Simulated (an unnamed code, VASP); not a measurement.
# SiCl in two plane-wave programs

One calculation is typed for both programs; each brings its own data sets. How far apart do they land? The cell is taken from a series of runs on this material, whose earlier steps may have relaxed, scaled, displaced or heated it; both programs get it as it stands.

Main program and level: unnamed code; plane waves, with VASP 6.6.1 beside it; PBEsol.

### 1. The starting structure

The cell holds 4 atoms: 2 Cl and 2 Si. Its edges and angles: a = 3.902 Å, b = 3.902 Å, c = 33.648 Å, α = 90.0°, β = 90.0°, γ = 120.0°. Vacuum lies along c.

### 2. The unnamed code: zone-centre phonons, PBEsol

The unnamed code runs on its default PAW (the set named soft_2) files.

Second derivatives magnify differences that forces hide, and they need a tight electronic threshold.

Contents of input.yaml:

```yaml
crystal:
  lattice:
    - [3.9021010445, -2.9338e-06, 0.0]
    - [-1.9510479815, 3.3793200995, 0.0]
    - [0.0, 0.0, 33.647523335]
  atoms:
    - { symbol: Cl, position: [0.0, 0.0, 0.1941062383] }
    - { symbol: Cl, position: [0.3333333333, 0.6666666667, 0.3385852713] }
    - { symbol: Si, position: [0.0, 0.0, 0.255576969] }
    - { symbol: Si, position: [0.3333333333, 0.6666666667, 0.2771145406] }
  periodic: [true, true, false]
kpoints:
  mp_grid: { grid: [9, 9, 1] }
hamiltonian:
  xc: pbesol
scf:
  occupations: { method: fixed }
output:
  eigenvalues: true
phonons:
  method: dfpt
  qmesh: [3, 3, 1]
  temperatures: { t_max: 1000, t_step: 50 }
  qpath:
    path:
      - [0.0, 0.0, 0.0]
      - [0.5, 0.0, 0.0]
      - [0.33333333, 0.33333333, 0.0]
      - [0.0, 0.0, 0.0]
    npoints: 10
  isolated: true
  non_analytic_term:
    high_frequency_dielectric_tensor: [[2.2508, 0.0, 0.0], [0.0, 2.2508, 0.0], [0.0, 0.0, 1.1671]]
    born_effective_charges:
      - { species: Cl, tensor: [[-0.2576, 0.0, 0.0], [0.0, -0.2576, 0.0], [0.0, 0.0, -0.361]] }
      - { species: Cl, tensor: [[-0.2576, 0.0, 0.0], [0.0, -0.2576, 0.0], [0.0, 0.0, -0.361]] }
      - { species: Si, tensor: [[0.2576, 0.0, 0.0], [0.0, 0.2576, 0.0], [0.0, 0.0, 0.361]] }
      - { species: Si, tensor: [[0.2576, 0.0, 0.0], [0.0, 0.2576, 0.0], [0.0, 0.0, 0.361]] }
    source: "zone-centre run at this cell"
```

Launch:

```bash
$ dft run input.yaml --threads 8 --pin off --max-ram 14336MiB --backend cpu --events-out ev --progress --plain --runs-dir out
```

Numbers of over 12 decimals in the logs are rounded to 6 here.

The program printed:

```text
Warning: phonons: the dynamical matrix that this run interpolates holds no multipole term above the dipole-dipole one, and a site of this crystal is no centre of inversion, so its interpolated transverse optical and acoustic branches and sound speeds can stay off near Gamma, and the density of states and the thermodynamics with them. What a run solves at a wave vector of phonons.qpoints, Gamma apart, where the deck admits one, is free of this, and under fd what a larger phonons.supercell samples
Warning: crystal.symmetry: narrowed to the stabiliser of the run's FFT grids — unitary ops 12 → 6. A phonons.method: dfpt run fills in the rows of the dynamical matrix that it does not solve by its symmetry operations, which is exact only for operations that map its FFT grids onto themselves: filled in by any other, the frequencies could depend on the order in which like atoms are typed, or, by more than the grids' own error, on where the crystal sits among the grids' points. Excluded: 6 operations. The run can therefore solve more perturbations, solve them on more k-points, or both, and cost more. [rest of the remark cut]
Engine: dft, aarch64-unknown-linux-gnu
Pseudopotentials: kind: paw
Pseudopotential: Cl, paw, valence charge 7, recommended cutoff 420 eV (normal), Cl.paw
Pseudopotential: Si, paw, valence charge 4, recommended cutoff 420 eV (normal), Si.paw
Functional definition: PBEsol
  exchange = pbesol_x
  correlation = pbesol_c
Crystal: 4 atoms, lattice volume = 443.691 Å³
Basis set: ecut = 420 eV, 8777 PW (Γ), exchange–correlation on 54×54×450 points (8 copies of the dense FFT grid, shifted against one another)
Bands: 15, of which v1, the nominal top of the filled ones, is band 11 counted from 1 (10 counted from 0)
Symmetry: 12 space group operations
k-points: 12 of 81 (irreducible under 6 space group operations, time reversal used)
Non-local potential: Cl, projectors of the file, l = 0: 2, l = 1: 2, l = 2: 2
Non-local potential: Si, projectors of the file, l = 0: 2, l = 1: 2, l = 2: 2
PAW form: soft (Blöchl's): semilocal exchange-correlation on the pseudo side does not see the compensation charge
PAW frozen core: Cl, regenerated for the run's functional, and the local potential with it (the file was generated under x = pbe(κ = 0.804, μ = 0.219515), c = pbe(β = 0.066725))
PAW frozen core: Si, regenerated for the run's functional, and the local potential with it (the file was generated under x = pbe(κ = 0.804, μ = 0.219515), c = pbe(β = 0.066725))
PAW one-centre angular grid: Cl, 110 points (default); XC on 64 Gauss nodes
PAW one-centre angular grid: Si, 110 points (default); XC on 64 Gauss nodes
Initial density: superposition of atomic densities (neutral atoms: chi_scale 0, normalization atom), corrected by the library's trained network
Initial wavefunctions: pseudopotential atomic-orbital guess
Functional: x = pbesol(κ = 0.804, μ = 0.123457), c = pbesol(β = 0.046)
SCF iter   1: F=—  HF=-3367.216175 eV  |F-HF|=—  |Δ(HF+E_count)|=         —  Δρ=1.19e-3  dr2=1.06e-2  ethr=1.77e-3  ⟨swp⟩=7.7  Hψ=1295  notcnv=0  defer=24
preconditioner: auto → none  [insulator: Δε(μ)=1.151 eV  Ē_g=10.032 eV  n_scr=16 (ndim 8)  ℏωp=8.3 eV  f_vac=0.748  ε∞_Penn≈1.7]
SCF iter   2: F=—  HF=-3367.215715 eV  |F-HF|=—  |Δ(HF+E_count)|=   4.60e-4  Δρ=5.92e-4  dr2=3.19e-3  ethr=4.80e-5  ⟨swp⟩=4.5  Hψ=521  notcnv=0  defer=24
SCF iter   3: F=—  HF=-3367.215305 eV  |F-HF|=—  |Δ(HF+E_count)|=   4.10e-4  Δρ=2.93e-4  dr2=3.90e-4  ethr=1.45e-5  ⟨swp⟩=3.2  Hψ=346  notcnv=0  defer=24
SCF iter   4: F=—  HF=-3367.215524 eV  |F-HF|=—  |Δ(HF+E_count)|=   2.19e-4  Δρ=1.24e-4  dr2=3.92e-5  ethr=1.77e-6  ⟨swp⟩=2.8  Hψ=358  notcnv=0  defer=24
SCF iter   5: F=—  HF=-3367.215624 eV  |F-HF|=—  |Δ(HF+E_count)|=   9.99e-5  Δρ=1.86e-5  dr2=1.39e-6  ethr=1.78e-7  ⟨swp⟩=2.5  Hψ=355  notcnv=0  defer=24
SCF iter   6: F=—  HF=-3367.215606 eV  |F-HF|=—  |Δ(HF+E_count)|=   1.73e-5  Δρ=3.36e-6  dr2=3.33e-8  ethr=6.32e-9  ⟨swp⟩=2.8  Hψ=362  notcnv=0  defer=24
SCF iter   7: F=—  HF=-3367.215606 eV  |F-HF|=—  |Δ(HF+E_count)|=   9.46e-8  Δρ=6.25e-7  dr2=2.28e-9  ethr=1.52e-10  ⟨swp⟩=3.3  Hψ=426  notcnv=0  defer=24
SCF iter   8: F=—  HF=-3367.215606 eV  |F-HF|=—  |Δ(HF+E_count)|=   2.23e-9  Δρ=6.84e-8  dr2=1.86e-11  ethr=1.03e-11  ⟨swp⟩=2.8  Hψ=355  notcnv=0  defer=24
SCF iter   9: F=-3367.215606 eV  HF=-3367.215606 eV  |F-HF|=1.00e-11  |Δ(HF+E_count)|=  2.73e-10  Δρ=8.01e-9  dr2=2.50e-13  ethr=1.00e-12  ⟨swp⟩=18.9  Hψ=1916  notcnv=0
SCF 1 converged in 9 iterations: F = -3367.215606 eV  dr2 = 2.50e-13
  greatest PAW one-centre occupation: 0.908 electrons in one spin orbital (limit 2), on the Cl atom at site 1 (counted from 0), in its partial waves of l = 0
NSCF: frozen V_eff on 12 k-points
NSCF: frozen V_eff on 41 k-points
DFPT response loops at q = (0, 0, 0) (fractional): preconditioner auto → none (the input reference at scf.mixing.eps_inf says where Resta's filter doesn't serve); β = 0.50; Broyden in place of MSR1
NSCF: frozen V_eff on 162 k-points
DFPT response loops at q = (0, 0.333333, 0) (fractional): mixed as the last ones told, above
NSCF: frozen V_eff on 162 k-points
DFPT response loops at q = (0.333333, 0.333333, 0) (fractional): mixed as the last ones told, above
SCF converged after 9 iterations
Free energy (F): -3367.215606 eV
Harris-Foulkes:  -3367.215606 eV  (|F-HF|=1.00e-11)
Internal energy: -3367.215606 eV  (E = F + TS)
E sigma→0 (E₀):  -3367.215606 eV
Fermi energy:    -5.744863 eV
--- Per-component energies (eV) ---
  E_band       = -262.638823
  E_kinetic    = 402.256909
  E_local      = -20845.722832  (includes V_loc(G=0)·N_el)
  E_nonlocal   = 109.452926
  E_hartree    = 10202.735335
  E_xc         = -320.204760
  E_vxc        = -334.841210  (∫ρ·V_xc dr)
  E_paw        = -2281.199883  (= ΣΔE_a)
  E_vpaw       = 0.744495  (= ΣTr[D̂ρ^β])
  E_aug_tail   = 0.000199  (compensation charges beyond the density's cutoff)
  E_ewald      = 9365.246514
  E_core_change = 0.219986  (= ΣΔE_core)
  E_smearing   = -0.000000  (= −TS)
  E_closure    = -0.000000  (closes the sum)
  Σ components = -3367.215606   (vs F -3367.215606, Δ=0.00e0)
--- Band table (eV; the first three rows and the last of 12) ---
  k-point 0: bands = [... 7 lower, -8.2175, -8.2175, -5.7449, -5.7449, -4.5934, -2.4482, -2.2849, -2.2849]
  k-point 1: bands = [... 7 lower, -8.3505, -8.2463, -6.4960, -5.9247, -4.1432, -2.5725, -1.8137, -1.7604]
  k-point 2: bands = [... 7 lower, -8.6411, -8.3247, -7.4852, -6.2579, -3.8383, -2.8691, -0.6966, -0.5675]
  k-point 11: bands = [... 7 lower, -9.1640, -8.5255, -8.5255, -7.7683, -1.8179, -1.8179, -0.9254, 0.3555]
--- Phonons (Γ-DFPT): 8 representative perturbations + reference (Σ response iterations 39) ---
  ASR residual: 1.258e-4 → 0.000e0 eV/Å²; symmetrization residual: 6.841e-6 eV/Å²
  The last average, over the group as it would stand without the narrowing to the FFT grids, took up to 6.913e-6 eV/Å² of the zone centre's force constants
  ASR residual per site (eV/Å²): 2.88e-5 1.86e-5 1.26e-4 2.10e-5
  Γ frequencies (cm⁻¹): 0.00 0.00 0.00 50.56 50.56 76.54 76.54 250.77 521.07 521.07 559.80 580.84
--- Phonons (arbitrary-q DFPT): 3 irreducible q on the 3×3×1 mesh ---
  q = [0.0000, 0.0000, 0.0000] (star 1, of the zone-centre solve; hermiticity 6.06e-7, symmetrization 1.50e-7, taken by the last average 3.06e-7): -0.00 0.00 0.00 50.56 50.56 76.54 76.54 250.77 521.07 521.07 559.80 580.84
  q = [0.0000, 0.3333, 0.0000] (star 6, 12 solved perturbations in 828 linear systems a pass and spin channel, the states on 81 of 81 k-point pairs; hermiticity 7.11e-7, symmetrization 1.74e-7, taken by the last average 4.39e-7): 41.24 44.03 65.52 84.17 116.47 123.56 207.14 293.86 454.30 488.73 528.76 542.38
  q = [0.3333, 0.3333, 0.0000] (star 2, 8 solved perturbations in 400 linear systems a pass and spin channel, the states on 81 of 81 k-point pairs; hermiticity 7.78e-7, symmetrization 3.81e-7, taken by the last average 4.95e-7): 55.86 55.86 66.69 100.90 163.07 163.07 207.15 354.52 354.52 489.76 521.49 521.49
  sum rule: each row above includes the acoustic sum rule's correction from the zone centre's row sums; it moved no ω² by more than (1.10 cm⁻¹)²
  mesh force constants: q→R imaginary residual 0.00e0; ASR residual 1.258e-4 → 0.000e0 eV/Å²; symmetrization residual 7.105e-15 eV/Å²
  interpolated dispersion: 31 rows × 12 modes
  density of states and harmonic sums: on the 18×18×1 q-mesh, interpolated from the force constants of a 3×3×1 supercell (with the dipole–dipole term of supplied tensors)
  largest difference from the sums on the solved wave vectors: F 9.02e-2 eV, S 1.18e-4 and C_V 2.80e-5 eV/K
  zero-point energy: 0.184931 eV/cell   skipped modes (ω ≤ 0): 3   left out of the sums: 7.72e-4 of the cell's modes: C_V's classical limit lies that fraction below 3 k_B per atom; for a crystal, a wire or a layer, F and S can be off by more, and a phonons.interpolated_qmesh denser along its periods is the remedy for the sampling
```

It took 2.3 min on 8 threads of Arm Neoverse V2, shared host; peak memory 2 GiB.

(Part 1 of 3 ends here.)

[Lines on the potential files, build, host, timing and source positions are cut from VASP's logs without a mark.]

[Logs are printed without paths, hosts, clocks, repeated set-up lines and the standing remarks that a program may print on its own settings, such as how far it seeks lower states.]

[Hosts, paths, dates, database ids (printed as entryN), source tags and the programs' standing remarks are cut or masked in the printed files.]

[VASP runs that did not converge can be left out without a line of their own.]
